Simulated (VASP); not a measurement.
# ZrO2 (Cubic zirconia) (Fm-3m) in VASP: G0W0 quasiparticle levels with PBEsol

Aim: the G0W0 quasiparticle levels of ZrO2 (Cubic zirconia) with PBEsol.

Program: VASP 6.6.1. These are calculated values, not measurements. Logs are shortened: lines on timing, memory, paths and dates and some standing lists are left out, and cuts for length are marked.

## 1. The cell of the first run

The structure is cubic, space group Fm-3m (No. 225). Conventional cell: a = 5.070 Å, b = 5.070 Å, c = 5.070 Å, α = 90.00°, β = 90.00°, γ = 90.00°. Zr (site symmetry m-3m) has 8 O at 2.20 Å within 2.9 Å. O (site symmetry -43m) has 4 Zr at 2.20 Å and 6 O at 2.54 Å within 2.9 Å.

## 2. G0W0 quasiparticle levels, PBEsol

The input, POSCAR:

```
ZrO2
1.0
    0.0000000000      2.5350000000      2.5350000000
    2.5350000000      0.0000000000      2.5350000000
    2.5350000000      2.5350000000      0.0000000000
Zr O
1 2
Direct
    0.0000000000      0.0000000000      0.0000000000
    0.2500000000      0.2500000000      0.2500000000
    0.7500000000      0.7500000000      0.7500000000
```

The input, INCAR.step1:

```
SYSTEM = ZrO2
ALGO = Normal
EDIFF = 1E-8
ENCUT = 500
GGA = PS
ISMEAR = 0
LASPH = .TRUE.
LCHARG = .FALSE.
LREAL = .FALSE.
LWAVE = .TRUE.
NELM = 80
PREC = Accurate
SIGMA = 0.01
```

The input, INCAR.step2:

```
SYSTEM = ZrO2
ALGO = Exact
EDIFF = 1E-8
ENCUT = 500
GGA = PS
ISMEAR = 0
ISTART = 1
LASPH = .TRUE.
LCHARG = .FALSE.
LOPTICS = .TRUE.
LREAL = .FALSE.
LWAVE = .TRUE.
NBANDS = 72
NELM = 1
PREC = Accurate
SIGMA = 0.01
```

The input, INCAR.step3:

```
SYSTEM = ZrO2
ALGO = EVGW0
EDIFF = 1E-8
ENCUT = 500
ENCUTGW = 100.0
GGA = PS
ISMEAR = 0
ISTART = 1
LASPH = .TRUE.
LCHARG = .FALSE.
LREAL = .FALSE.
LWAVE = .FALSE.
NBANDS = 72
NBANDSGW = 20
NELMGW = 1
NOMEGA = 48
PREC = Accurate
PRECFOCK = Fast
SIGMA = 0.01
```

The input, KPOINTS:

```
k-points
0
G
  4 4 4
  0 0 0
```

Potentials or basis: VASP PAW PBE potentials, release 64 (Zr_sv_GW, O_GW).

Launch:

```sh
cat potpaw_PBE.64/Zr_sv_GW/POTCAR potpaw_PBE.64/O_GW/POTCAR > POTCAR
cp INCAR.step1 INCAR
mpirun -np 1 vasp_std > vasp.out
cp INCAR.step2 INCAR
mpirun -np 1 vasp_std > vasp.out
cp INCAR.step3 INCAR
mpirun -np 1 vasp_std > vasp.out
```

OUTCAR:

```text
SYSTEM = ZrO2
   EDIFF = 1E-8
   ENCUT = 500
   ENCUTGW = 100.0
   GGA = PS
   ISMEAR = 0
   ISTART = 1
   LASPH = .TRUE.
   LREAL = .FALSE.
   NELMGW = 1
   PREC = Accurate
   PRECFOCK = Fast

 ion  position               nearest neighbor table
   1  0.000  0.000  0.000-   3 2.20   3 2.20   3 2.20   2 2.20   3 2.20   2 2.20   2 2.20   2 2.20

   2  0.250  0.250  0.250-   1 2.20   1 2.20   1 2.20   1 2.20
   3  0.750  0.750  0.750-   1 2.20   1 2.20   1 2.20   1 2.20

  LATTYP: Found a face centered cubic cell.
 ALAT       =     5.0700000000

  Lattice vectors:

 A1 = (   0.0000000000,   2.5350000000,   2.5350000000)
 A2 = (   2.5350000000,   0.0000000000,   2.5350000000)
 A3 = (   2.5350000000,   2.5350000000,   0.0000000000)

Analysis of symmetry for initial positions (statically):
=====================================================================
 Subroutine PRICEL returns:
 Original cell was already a primitive cell.

 Routine SETGRP: Setting up the symmetry group for a
 face centered cubic supercell.

 Subroutine GETGRP returns: Found 48 space group operations
[... 9 lines left out ...]

 Routine SETGRP: Setting up the symmetry group for a
 face centered cubic supercell.

 Subroutine GETGRP returns: Found 48 space group operations
[... 11 lines left out ...]
                                     Primitive cell

  volume of cell :      32.5810

  direct lattice vectors                    reciprocal lattice vectors
     0.000000000  2.535000000  2.535000000    -0.197238659  0.197238659  0.197238659
     2.535000000  0.000000000  2.535000000     0.197238659 -0.197238659  0.197238659
     2.535000000  2.535000000  0.000000000     0.197238659  0.197238659 -0.197238659

  length of vectors
     3.585031381  3.585031381  3.585031381     0.341627378  0.341627378  0.341627378

  position of ions in fractional coordinates (direct lattice)
     0.000000000  0.000000000  0.000000000
     0.250000000  0.250000000  0.250000000
     0.750000000  0.750000000  0.750000000

  ion indices of the primitive-cell ions
   primitive index   ion index
                 1           1
                 2           2
                 3           3

----------------------------------------------------------------------------------------

 KPOINTS: k-points

Automatic generation of k-mesh.
 Grid dimensions read from file:
 generate k-points for:    4    4    4

 Generating k-lattice:

  Cartesian coordinates                     Fractional coordinates (reciprocal lattice)
    -0.049309665  0.049309665  0.049309665     0.250000000  0.000000000  0.000000000
     0.049309665 -0.049309665  0.049309665     0.000000000  0.250000000  0.000000000
     0.049309665  0.049309665 -0.049309665     0.000000000  0.000000000  0.250000000

  Length of vectors
     0.085406845  0.085406845  0.085406845

  Shift w.r.t. Gamma in fractional coordinates (k-lattice)
     0.000000000  0.000000000  0.000000000

 Subroutine IBZKPT returns following result:
 ===========================================

 Found      8 irreducible k-points:

 Following reciprocal coordinates:
            Coordinates               Weight
  0.000000  0.000000  0.000000      1.000000
  0.250000  0.000000  0.000000      8.000000
  0.500000  0.000000  0.000000      4.000000
  0.250000  0.250000  0.000000      6.000000
  0.500000  0.250000  0.000000     24.000000
 -0.250000  0.250000  0.000000     12.000000
  0.500000  0.500000  0.000000      3.000000
 -0.250000  0.500000  0.250000      6.000000
   k-points           NKPTS =      8   k-points in BZ     NKDIM =     64   number of bands    NBANDS=     72
   number of dos      NEDOS =    301   number of ions     NIONS =      3
   total plane-waves  NPLWV =  21952
   dimension x,y,z NGX =    28 NGY =   28 NGZ =   28
   dimension x,y,z NGXF=    56 NGYF=   56 NGZF=   56
   ions per type =               1   2
   NGX,Y,Z   is equivalent  to a cutoff of  12.98, 12.98, 12.98 a.u.
   NGXF,Y,Z  is equivalent  to a cutoff of  25.97, 25.97, 25.97 a.u.
 SYSTEM =  ZrO2
   PREC   = accura    normal or accurate (medium, high low for compatibility)
   ISTART =      1    job   : 0-new  1-cont  2-samecut
   ICHARG =      0    charge: 1-file 2-atom 10-const
   ISPIN  =      1    spin polarized calculation?
   LNONCOLLINEAR =      F non collinear calculations
   LSORBIT =      F    spin-orbit coupling
   LASPH  =      T    aspherical Exc in radial PAW
   ENCUT  =  500.0 eV  36.75 Ry    6.06 a.u.   6.54  6.54  6.54*2*pi/ulx,y,z
   NELM   =     60;   NELMIN=  2; NELMDL=  0     # of ELM steps
   EDIFF  = 0.1E-07   stopping-criterion for ELM
   LREAL  =      F    real-space projection
   EDIFFG = 0.1E-06   stopping-criterion for IOM
   NSW    =      0    number of steps for IOM
   IBRION =     -1    ionic relax: 0-MD 1-quasi-New 2-CG
   NFREE  =      0    steps in history (QN), initial steepest desc. (CG)
   ISIF   =      0    stress and relaxation
   ISYM   =      3    0-nonsym 1-usesym 2-fastsym
   POTIM  = 0.5000    time-step for ionic-motion
   TEBEG  =    0.0;   TEEND  =   0.0 temperature during run
   PSTRESS=    0.0 pullay stress
   NELECT =      24.0000    total number of electrons
   NUPDOWN=      -1.0000    fix difference up-down
   EMIN   =  10.00;   EMAX   =-10.00  energy-range for DOS
   EFERMI =   0.00;   METHOD = LEGACY
   ISMEAR =     0;   SIGMA  =   0.01  broadening in eV -4-tet -1-fermi 0-gaus
   EFERMI_NEDOS =   21; number of points for ismear=-14 and -15
   IALGO  =     38    algorithm
   IMIX   =      4    mixing-type and parameters
     AMIX     =   0.40;   BMIX     =  1.00
     AMIX_MAG =   1.60;   BMIX_MAG =  1.00
  volume/ion in A,a.u.               =      10.86        73.29
  Fermi-wavevector in a.u.,A,eV,Ry     =   1.478509  2.793977 29.742181  2.185989
  Thomas-Fermi vector in A             =   2.592781
   LORBIT       =      0    0 simple, 1 ext, 2 COOP (PROOUT), +10 PAW based schemes
   GGA     = PS    functional components
   LHFCALC =     T    Hartree Fock is set to
   PRECFOCK=fast      Normal, Fast or Accurate (Low or Medium for compatibility)
   ENCUT4O =  -1.0   cutoff for four orbital integrals eV
   NKREDX  =     1    reduce k-point grid by
   NKREDY  =     1    reduce k-point grid by
   NKREDZ  =     1    reduce k-point grid by
   AEXX    =    1.0000 exact exchange contribution
   HFSCREEN=    0.0000 screening length (either q_TF or 0.3 A-1)
   HFSCREENC=   0.0000 screening length for correlation (either q_TF or 0.3 A-1)
   ENCUTFOCK=  -1.0 apply spherical cutoff to Coloumb kernel
   IVDW    =     0    specifies the selected vdW correction
   LEPSILON=     F    determine dielectric tensor
   LRPA    =     F    only Hartree local field effects (RPA)
   LRPAFORCE           =     F    calculate RPA forces
   ENCUTGW             = 100.0    cutoff for response function in eV
   ENCUTGWSOFT         =  80.0    soft cutoff for Coulomb kernel in GW response function in eV
   ENCUTLF             =  -1.0    cutoff for local field effects
   NELMGW              =     1    number of iterations in solving QP/BSE equation
   NELMHF              =     1    number of iterations in the inner HF iteration
   NKREDLFX            =     1    NKREDLFY  =   1   NKREDLFZ  =   1
 non-spin polarized calculation
 Gauss-broadening in eV      SIGMA  =   0.01
  energy-cutoff  :      500.00
  volume of cell :       32.58
 maximum number of plane-waves:       869
 NGX is ok and might be reduce to    28
  NGX = 16; NGY = 16; NGZ = 16
   NGX = 13   NGY = 13   NGZ = 13
 maximum number of plane-waves:        80
 NGX is ok and might be reduce to    14

 QP shifts <psi_nk| G(iteration)W_0 |psi_nk>: iteration 1
 for sc-GW calculations column KS-energies equals QP-energies in previous step
 and V_xc(KS)=  KS-energies - (<T + V_ion + V_H > + <T+V_H+V_ion>^1  + <V_x>^1)

 k-point   1 :       0.0000    0.0000    0.0000
  band No.  KS-energies  QP-energies   sigma(KS)   V_xc(KS)     V^pw_x(r,r')   Z            occupation Imag(sigma)

      1     -40.7714     -42.0137     -22.4695     -20.5683     -34.2525       0.6534       2.0000       1.4435
      2     -18.6287     -19.8944     -21.2408     -19.5393     -27.6247       0.7439       2.0000       0.6183
      3     -18.6287     -19.8944     -21.2408     -19.5393     -27.6247       0.7439       2.0000       0.6183
      4     -18.6287     -19.8944     -21.2408     -19.5393     -27.6247       0.7439       2.0000       0.6183
      5     -11.0768     -12.5741     -20.8925     -18.6999     -30.4851       0.6829       2.0000       1.3028
      6      -8.4197     -10.1301     -22.8329     -20.4610     -31.9397       0.7211       2.0000       1.1285
[... 167 lines left out ...]
      6      -9.2439     -10.8568     -22.2193     -19.9521     -31.0817       0.7114       2.0000       1.1181
[... 12 lines left out ...]
     19      23.0469      24.3277     -11.8423     -13.4406      -6.0906       0.8013       0.0000      -0.6425
     20      23.0469      24.3277     -11.8423     -13.4406      -6.0906       0.8013       0.0000      -0.6425
```

OUTCAR.step1:

```text
SYSTEM = ZrO2
   EDIFF = 1E-8
   ENCUT = 500
   GGA = PS
   ISMEAR = 0
   LASPH = .TRUE.
   LREAL = .FALSE.
   NELM = 80
[... 357 lines left out ...]
      0.00000      0.00000      0.00000        -0.000000      0.000000     -0.000000
      1.26750      1.26750      1.26750        -0.000000     -0.000000     -0.000000
      3.80250      3.80250      3.80250         0.000000      0.000000      0.000000
 -----------------------------------------------------------------------------------
    total drift:                                0.000000      0.000000      0.000000

  FREE ENERGIE OF THE ION-ELECTRON SYSTEM (eV)
  ---------------------------------------------------
  free  energy   TOTEN  =       -31.7596696012 eV

  energy  without entropy=      -31.7596696012  energy(sigma->0) =      -31.75966960
```

Wall time 5.4 min (1 thread of AMD EPYC 7R13, shared host); peak memory 0.28 GiB.

What came out:

```yaml
Band_gap_on_the_k_mesh_mean-field_level: 3.32 eV, indirect (least direct gap 3.75 eV)
Quasiparticle_gap: 4.87 eV
Least_direct_quasiparticle_gap: 5.23 eV
```

Caveat: the k points lie up to 0.54 Å⁻¹ apart; screening cutoff and mesh are small and nothing is extrapolated, so the quasiparticle values aren't converged. A k mesh can miss the band edges.

Follow-up:

There is a fault in the input of the VASP run above. The frequency grid, with NOMEGA = 48 and OMEGAMAX left to VASP, is too coarse. By default VASP stretches the grid to reach the deepest valence level, and Zr_sv_GW holds deep semicore states, so few points are left for the transitions near the gap.

So the calculation was run again with these lines in the INCAR, all else as before:

```
NOMEGA = 96
OMEGAMAX = 30
```

A third run, with NOMEGA = 192, tests whether that is enough.

|  | first run | second run | third run |
| --- | --- | --- | --- |
| quasiparticle gap (eV) | 4.87 | 4.79 | 4.78 |
| least direct quasiparticle gap (eV) | 5.23 | 5.16 | 5.15 |

The coarse grid made the gap 0.08 eV wider than the second run's. Refining further moves it by only 0.01 eV, so about 4.78 eV is the value to keep from these settings. The k mesh, the bands and the response cutoff are unchanged, so this says nothing about their convergence.

All runs used VASP 6.6.1, the later ones in a build with local bug fixes that don't change this comparison. The second took 96 s on one core of an Intel Xeon 6975P-C, on a shared host.
